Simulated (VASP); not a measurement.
Mg2Re:

```
Mg Re
1.0
    -2.02419    2.02419    3.31988
     2.02419   -2.02419    3.31988
     2.02419    2.02419   -3.31988
Mg Re
2 1
Direct
  0.59300 0.59300 0.00000
  0.40700 0.40700 0.00000
  0.00000 0.00000 0.00000
```

Base run:

```yaml
Program: VASP 6.6.1
Functional: PBE
Potentials_or_basis: VASP PAW PBE potentials, release 64 (Mg, Re)
Cutoff: 520 eV
k_mesh: 6 × 6 × 6
Occupations: gaussian, width 0.1 eV
Spin: no spin polarisation
```

Its results: band gap on the k mesh zero (an odd number of electrons rules out a gap without spin polarisation); pressure 15.5 GPa; largest force 24.421 eV/Å.

**Question.** The run is repeated on the same cell with these changes: potentials or basis from VASP PAW PBE potentials, release 64 (Mg, Re) to VASP PAW PBE potentials, release 64 (Mg_sv, Re_sv_GW); cutoff from 520 eV to 600 eV; further incar settings from ALGO = Fast; EDIFF = 1e-07; NBANDS = 12 to ALGO = Normal; EDIFF = 1e-06; NBANDS = 24; valence electrons from 11 to 35. What comes out?

**Answer.** Band gap on the k mesh zero (an odd number of electrons rules out a gap without spin polarisation); pressure 57.9 GPa; largest force 59.390 eV/Å.

Caveats: atoms lie so close that the PAW spheres overlap strongly, which falsifies energies and pressures; spin-orbit coupling is left out, which moves the levels of the heavy elements; forces of over 1 eV/Å act on the atoms, so gaps and moduli don't describe the material at rest; the stress differs along the axes, from -21 to 89 GPa (at least some runs); the cutoff is under 1.25 times the usual one of these potentials, so pressure, stress and relaxed cells hold a basis-set (Pulay) error (at least some runs); the stress differs along the axes, from -21 to 216 GPa (at least some runs).

Run times: of two timed runs behind this (PBE single point; inputs of 3 atoms), the shorter took 22 s of wall time and the longer 26 s, on one MPI rank of Intel Xeon 6975P-C (Granite Rapids) or Intel Xeon Platinum 8559C (Emerald Rapids). Launch command: `mpirun -np 1 vasp_std > vasp.out`. The hosts were shared with other jobs, which can slow a run.

A second look at the settings:

A setting needs another look in one of the VASP runs behind these results (Mg2Re, PBE, 6×6×6 mesh, Mg_sv Re_sv_GW). ENCUT = 600 eV leaves little margin over the default cutoff (ENMAX) of the Mg_sv potential. An incomplete basis shows most in the stress, where it acts as a false pressure (Pulay stress), and so also in a relaxed cell. The usual choice for stresses is about 1.3 times the largest ENMAX.

The run was repeated with this line in the INCAR, and nothing else changed:

```
ENCUT = 650
```

|  | first run | second run |
| --- | --- | --- |
| pressure (GPa) | 57.93 | 57.72 |
| largest force on an atom (eV/Å) | 59.390 | 59.376 |

With the change the pressure falls by 0.21 GPa. As far as this setting goes, the second run's values are the better ones. The other settings and the input cell are as before, and weren't tested.

Both runs used VASP 6.6.1, the later one in a build with local bug fixes that don't change this comparison. The second took 66 s on one core of an Intel Xeon Platinum 8375C, on a shared host.
